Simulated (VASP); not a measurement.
# Ag (Fm-3m) in VASP: settings compared, part 2 of 2

VASP 6.6.1.

### 4 Band structure, PBE+D4+U (cell strained at random at fixed volume)

The input, run.py:

```python
from ase.calculators.vasp import Vasp
from ase.dft.bandgap import bandgap
from ase.io import read

atoms = read('Ag.cif')
calc = Vasp(
    directory='calc',
    xc='pbe',
    pp='PBE',
    setups='minimal',
    prec='Accurate',
    encut=500,
    ediff=1e-05,
    ismear=0,
    sigma=0.1,
    lreal=False,
    lasph=True,
    nelm=60,
    algo='Normal',
    isif=2,
    lwave=False,
    lcharg=True,
    lmaxmix=4,
    ldautype=1,
    ldauprint=1,
    ivdw=13,
    amix=0.8,
    ldau_luj={'Ag': {'L': 2, 'U': 6.2, 'J': 1.0}},
    kpts=[11, 11, 11],
    gamma=True,
)
atoms.calc = calc

print('energy (eV):', atoms.get_potential_energy())
print('free energy (eV):', atoms.get_potential_energy(force_consistent=True))
efermi = calc.get_fermi_level()
print('Fermi level (eV):', efermi)
path = atoms.cell.bandpath(npoints=40, eps=1e-4)
print('path:', path.path)
calc.set(kpts=path.kpts, reciprocal=True, icharg=11, isym=0, lcharg=False)
calc.calculate(atoms)
print('gap on the path (eV):', bandgap(calc, efermi=efermi)[0])
print('direct gap on the path (eV):', bandgap(calc, efermi=efermi, direct=True)[0])
```

The input, Ag.cif:

```cif
data_Ag
_cell_length_a 2.89064338
_cell_length_b 2.89770550
_cell_length_c 2.88291386
_cell_angle_alpha 59.02334587
_cell_angle_beta 59.59906637
_cell_angle_gamma 61.27961197
_space_group_name_H-M_alt 'P1'
_space_group_name_Hall 'P 1'
_space_group_IT_number 1
loop_
_space_group_symop_operation_xyz
'x,y,z'
loop_
_atom_site_label
_atom_site_type_symbol
_atom_site_symmetry_multiplicity
_atom_site_Wyckoff_symbol
_atom_site_fract_x
_atom_site_fract_y
_atom_site_fract_z
_atom_site_occupancy
Ag1 Ag 1 a 0.0001190000 0.0095510000 -0.0043060000 1
```

Run with:

```
$ python run.py
```

It took 26 s on 1 thread of Intel Xeon 6975P-C (Granite Rapids), shared host; peak memory 0.13 GiB.

It converged, with:

| Item | Value |
| --- | --- |
| Band gap along the path | none (metal or under the smearing width) |
| Dispersion energy per atom | -0.568 eV |

Levels at the corners of the path, in eV from the Fermi level:
| point | band 3 | band 4 | band 5 | band 6 | band 7 | band 8 | band 9 |
| --- | --- | --- | --- | --- | --- | --- | --- |
| X | -6.53 | -4.92 | -4.77 | -0.36 | 2.98 | 15.45 | 18.12 |
| Γ | -6.62 | -6.47 | -5.72 | -5.54 | 16.16 | 19.23 | 19.70 |
| Y | -6.59 | -4.93 | -4.75 | -0.32 | 3.05 | 15.44 | 18.04 |
| L | -4.88 | -4.61 | -4.55 | 2.11 | 6.74 | 10.09 | 10.92 |
| Γ | -6.62 | -6.47 | -5.72 | -5.54 | 16.16 | 19.23 | 19.70 |
| Z | -6.45 | -4.83 | -4.81 | -0.27 | 3.15 | 15.26 | 17.56 |
| N | -4.89 | -4.66 | -4.56 | 1.53 | 5.96 | 10.82 | 11.38 |
| Γ | -6.62 | -6.47 | -5.72 | -5.54 | 16.16 | 19.23 | 19.69 |
| M | -4.90 | -4.67 | -4.52 | 1.70 | 6.19 | 10.74 | 11.11 |
| R | -6.55 | -4.82 | -4.75 | -0.07 | 3.50 | 15.08 | 17.30 |
| Γ | -6.62 | -6.47 | -5.72 | -5.54 | 16.16 | 19.23 | 19.70 |

Caveat: the log is that of the step along the path at fixed density, whose energy, stress, charges and moments have no meaning; U without spin polarisation on a metal has little footing; pairwise dispersion overbinds metals, which lowers pressure and volume; the U is typed as a test and isn't derived for this compound.

### 5 Optical spectrum, revPBE+dDsC (cell strained at random at fixed volume)

The input, INCAR:

```
SYSTEM = Ag
  ALGO = Normal
  CSHIFT = 0.05
  EDIFF = 1E-7
  ENCUT = 520
  GGA = RE
  ISIF = 2
  ISMEAR = 1
  IVDW = 4
  LASPH = .TRUE.
  LCHARG = .FALSE.
  LOPTICS = .TRUE.
  LREAL = .FALSE.
  LWAVE = .FALSE.
  NBANDS = 38
  NEDOS = 2000
  NELM = 60
  PREC = Accurate
  SIGMA = 0.2
```

The input, KPOINTS:

```
k-points
0
G
  11 11 11
  0 0 0
```

The input, POSCAR:

```
Ag
1.0
    0.0244240000      2.0515500000      2.0362460000
    2.0851100000      0.0227250000      2.0379450000
    2.0778570000      2.0459970000      0.0299780000
Ag
1
Direct
    0.0452350000     -0.0688050000      0.0207610000
```

Potentials or basis: VASP PAW PBE potentials, release 64 (Ag).

Run with:

```
$ cat potpaw_PBE.64/Ag/POTCAR > POTCAR
$ mpirun -np 1 vasp_std > vasp.out
```

OUTCAR:

```text
SYSTEM = Ag
   EDIFF = 1E-7
   ENCUT = 520
   GGA = RE
   ISIF = 2
   ISMEAR = 1
   IVDW = 4
   LASPH = .TRUE.
   LREAL = .FALSE.
   NELM = 60
   PREC = Accurate
  IVDW =   4

 ion  position               nearest neighbor table
   1  0.045  0.931  0.021-

  LATTYP: Found a triclinic cell.
 ALAT       =     5.0370834151
 B/A-ratio  =     0.5741038971
 C/A-ratio  =     0.8029320901
 COS(alpha) =     0.0012633966
 COS(beta)  =     0.4085650332
 COS(gamma) =     0.8661560315

  Lattice vectors:

 A1 = (  -4.1457960000,   2.0061000000,  -2.0396440000)
 A2 = (  -2.0606860000,   2.0288250000,  -0.0016990000)
 A3 = (  -0.0316770000,  -0.0282780000,  -4.0442130000)

Analysis of symmetry for initial positions (statically):
=====================================================================
 Subroutine PRICEL returns:
 Original cell was already a primitive cell.

 Routine SETGRP: Setting up the symmetry group for a
 triclinic supercell.

[... 687 lines left out ...]
     2.077857000  2.045997000  0.029978000     0.242530002  0.246128632 -0.250887539

 POSITION                                       TOTAL-FORCE (eV/Angst)
 -----------------------------------------------------------------------------------
      1.98589      0.15644      1.99046         0.000000      0.000000      0.000000
 -----------------------------------------------------------------------------------
    total drift:                               -0.000007      0.000006      0.000004

  FREE ENERGIE OF THE ION-ELECTRON SYSTEM (eV)
  ---------------------------------------------------
  free  energy   TOTEN  =        -2.9644991036 eV

  energy  without entropy=       -2.9643810625  energy(sigma->0) =       -2.96445976

 electrical conductivity sigma (Mega S m-1) (frequency dependency in vasprun.xml)
  --------------------------------------------------------------------------------------
       0.207       0.038       0.046
       0.038       0.155       0.017
       0.046       0.017       0.112

  frequency dependent IMAGINARY DIELECTRIC FUNCTION (independent particle, no local field effects) density-density
     E(ev)      X         Y         Z        XY        YZ        ZX
  --------------------------------------------------------------------------------------------------------------
     0.00000     0.00000     0.00000     0.00000     0.00000     0.00000     0.00000
     1.00261     0.00000     0.00000     0.00000    -0.00009    -0.00001    -0.00007
     2.00521     0.00000     0.00000     0.00000    -0.00005    -0.00001    -0.00003
     3.00782    -0.33085    -0.08944    -0.06759    -0.19484    -0.19361    -0.23152
     4.01043     3.41706     3.72843     4.12610     0.30660     0.75044     0.62597
     5.01304     4.32133     4.03597     3.76792    -0.36579    -0.46263    -0.28727
[... 92 lines left out ...]
    98.25552     0.00000     0.00000     0.00000    -0.00000    -0.00000    -0.00000
    99.25813     0.00000     0.00000     0.00000    -0.00000    -0.00000    -0.00000

  frequency dependent      REAL DIELECTRIC FUNCTION (independent particle, no local field effects) density-density
     E(ev)        X           Y           Z          XY          YZ          ZX
  --------------------------------------------------------------------------------------------------------------
     0.00000     4.93937     4.92778     4.94218     0.07316     0.13497     0.14938
     1.00261     5.08815     5.07587     5.09199     0.08323     0.14896     0.16584
     2.00521     5.69200     5.67591     5.70014     0.12280     0.21335     0.23610
     3.00782     8.88160     8.65995     8.83131     0.55514     0.77045     0.82638
     4.01043     2.86198     2.76314     2.54427    -0.15517    -0.11067    -0.38788
     5.01304     1.80461     2.05290     2.00104    -0.22777    -0.49360    -0.55681
[... 92 lines left out ...]
    98.25552     0.87000     0.87005     0.87002    -0.00009    -0.00016    -0.00020
    99.25813     0.87349     0.87354     0.87351    -0.00009    -0.00016    -0.00019

  frequency dependent IMAGINARY DIELECTRIC FUNCTION (independent particle, no local field effects) current-current
     E(ev)      X         Y         Z        XY        YZ        ZX
  --------------------------------------------------------------------------------------------------------------
     0.00000     0.00000     0.00000     0.00000     0.14781     0.26952     0.29938
     1.00261     0.00000     0.00000     0.00000     0.00911     0.01635     0.01812
     2.00521     0.00000     0.00000     0.00000     0.00988     0.01670     0.01833
     3.00782    -0.40469    -0.15205    -0.12335    -0.01800    -0.00934    -0.02701
     4.01043     3.45284     3.75680     4.11169     0.21584     0.45988     0.42601
     5.01304     4.30647     4.06463     3.78906    -0.18484    -0.25274    -0.13628
[... 92 lines left out ...]
    98.25552    -0.00000    -0.00000    -0.00000     0.00000     0.00000     0.00000
    99.25813    -0.00000    -0.00000    -0.00000     0.00000     0.00000     0.00000

  frequency dependent      REAL DIELECTRIC FUNCTION (independent particle, no local field effects) current-current
     E(ev)        X           Y           Z          XY          YZ          ZX
  --------------------------------------------------------------------------------------------------------------
     0.00000     4.93798     4.92639     4.94078     0.07494     0.13507     0.15059
     1.00261     5.08616     5.07390     5.08999     0.08312     0.14876     0.16562
     2.00521     5.68855     5.67250     5.69667     0.12251     0.21291     0.23561
     3.00782     8.91556     8.67069     8.84751     0.57587     0.78635     0.84515
     4.01043     2.80325     2.68772     2.45085    -0.16429    -0.14583    -0.41194
     5.01304     1.71323     1.96984     1.92324    -0.21145    -0.47343    -0.54249
[... 92 lines left out ...]
    98.25552     0.87000     0.87005     0.87002    -0.00009    -0.00016    -0.00019
    99.25813     0.87349     0.87354     0.87351    -0.00009    -0.00016    -0.00019
```

OSZICAR:

```text
N       E                     dE             d eps       ncg     rms          rms(c)
DAV:   1     0.940274153767E+02    0.94027E+02   -0.35079E+03 50774   0.263E+02
DAV:   2     0.272571172004E+01   -0.91302E+02   -0.81133E+02 59376   0.113E+02
DAV:   3    -0.247837085006E+01   -0.52041E+01   -0.51514E+01 64538   0.260E+01
DAV:   4    -0.248659743349E+01   -0.82266E-02   -0.82250E-02 57078   0.101E+00
DAV:   5    -0.248659914985E+01   -0.17164E-05   -0.17160E-05 57890   0.167E-02    0.512E+00
DAV:   6    -0.227705416149E+01    0.20954E+00   -0.52796E-01 56988   0.255E+00    0.339E+00
DAV:   7    -0.226953108754E+01    0.75231E-02   -0.77521E-03 60048   0.311E-01    0.189E+00
DAV:   8    -0.226723732276E+01    0.22938E-02   -0.40717E-04 58450   0.730E-02    0.825E-02
DAV:   9    -0.226724663314E+01   -0.93104E-05   -0.88315E-06 57054   0.984E-03    0.357E-02
DAV:  10    -0.226725261823E+01   -0.59851E-05   -0.38315E-06 60160   0.785E-03    0.833E-04
DAV:  11    -0.226725264440E+01   -0.26169E-07   -0.19817E-08 54806   0.459E-04
   1 F= -.29644991E+01 E0= -.29644598E+01  d E =-.118041E-03
 imaginary and real dielectric function
```

Wall time 1.9 min (1 thread of Intel Xeon 6975P-C (Granite Rapids), shared host); peak memory 0.55 GiB.

What came out:

```
Free energy                : -2.9645 eV
Pressure                   : -0.6 GPa
Band gap on the k mesh     : none (metal or under the smearing width)
Dispersion energy per atom : -0.697 eV
```

Dielectric function (mean over the directions given):
```tsv
energy (eV)	real part	imaginary part
0.25	4.95	0.00
1.25	5.18	0.00
2.31	6.07	0.00
3.36	9.71	7.52
4.36	4.29	3.66
5.41	2.12	3.02
6.47	1.30	2.54
7.47	1.59	1.46
8.52	2.20	3.01
9.57	2.07	1.73
10.58	2.18	2.46
11.63	1.93	1.43
12.68	1.64	1.82
13.69	1.62	2.27
14.74	0.85	1.89
15.79	1.02	1.28
16.79	0.89	1.59
17.85	1.29	1.44
18.90	1.21	1.03
19.95	1.51	1.79
```

Caveat: spectra need much finer meshes, so this one isn't converged; independent-particle spectra lack excitons; the intraband (Drude) part of a metal's response may be missing; the PAW data sets were made with another functional, which shifts forces and pressure a little; pairwise dispersion overbinds metals, which lowers pressure and volume.

### 6 The reference run

An earlier run on the cell as given: functional PBEsol; potentials or basis VASP PAW PBE potentials, release 64 (Ag); cutoff 520 eV; k mesh 11 × 11 × 11; occupations fermi-dirac, width 0.05 eV; no spin polarisation.

* Pressure: -3.1 GPa
* Band gap on the k mesh: none (metal or under the smearing width)

### 7 Overview

| task | level | potentials or basis | spin | U | cell | k mesh | cutoff (eV) | smearing | k mesh for the DOS | LDAUTYPE | hund's J | ladder | other keys | gap on the mesh (eV) | pressure (GPa) |
| --- | --- | --- | --- | --- | --- | --- | --- | --- | --- | --- | --- | --- | --- | --- | --- |
| density of states | RPBE+D3 | VASP PAW PBE potentials, release 64 (Ag_sv_GW) | off | - | as given | 11 × 11 × 11 | 600 | tetrahedron 0.2 eV | 17 × 17 × 17 | - | - | - | ALGO = Damped; TIME = 0.2; ISMEAR = -5; SIGMA = 0.2 | - | - |
| equation of state | PBEsol+D3+U | VASP PAW PBE potentials, release 64 (Ag) | SOC, no magnetisation | Ag d U = 7 eV | as given | 8 × 8 × 8 | 520 | methfessel-paxton 0.01 eV | - | - | - | - | ISMEAR = 1; SIGMA = 0.01; PREC = Normal | - | - |
| band structure | PBE+D4+U | VASP PAW PBE potentials, release 64 (Ag) | off | Ag d U = 6.2 eV, J = 1.0 eV | cell strained at random at fixed volume | 11 × 11 × 11 | 500 | gaussian 0.1 eV | - | 1 | 1 | - | AMIX = 0.8; EDIFF = 1e-05 | - | - |
| optical spectrum | revPBE+dDsC | VASP PAW PBE potentials, release 64 (Ag) | off | - | cell strained at random at fixed volume | 11 × 11 × 11 | 520 | methfessel-paxton 0.2 eV | - | - | - | - | - | none | -0.6 |
| single point | PBEsol | VASP PAW PBE potentials, release 64 (Ag) | off | - | as given | 11 × 11 × 11 | 520 | fermi-dirac 0.05 eV | - | - | - | free | - | none | -3.1 |

Caveats: the PAW data sets were made with another functional, which shifts forces and pressure a little (some runs); pairwise dispersion overbinds metals, which lowers pressure and volume (some runs); the U is typed as a test and isn't derived for this compound (some runs); U without spin polarisation on a metal has little footing (some runs); spectra need much finer meshes, so this one isn't converged (some runs).

Total energies depend on the potentials used, so only differences within one code and one set of settings carry meaning.

A closer look at the VASP input:

There is a warning in the output of one of the VASP runs behind these results (Ag, revPBE with IVDW 4, 11×11×11 mesh):

```
You are using a small complex shift. This can yield unreliable
results when the Kramers-Kronig relation is used for systems with
spin-orbit interactions.
Please increase CSHIFT in the INCAR file.
```

CSHIFT = 0.05 is the broadening in the Kramers–Kronig transform that gives the real part of the dielectric function. A very small value can make that transform unreliable, so it is worth a check.

The run was repeated with this line in the INCAR, all else as before:

```
CSHIFT = 0.1
```

The warning no longer appears.

|  | first run | second run |
| --- | --- | --- |
| real part of the dielectric function at zero frequency, mean of the diagonal | 4.94 | 4.94 |

The value at zero frequency hardly moves. The peaks, which a larger CSHIFT broadens, aren't compared here.

Both runs used VASP 6.6.1, the later one in a build with local bug fixes. The second took 188 s on one core of an Intel Xeon 6975P-C, on a shared host.
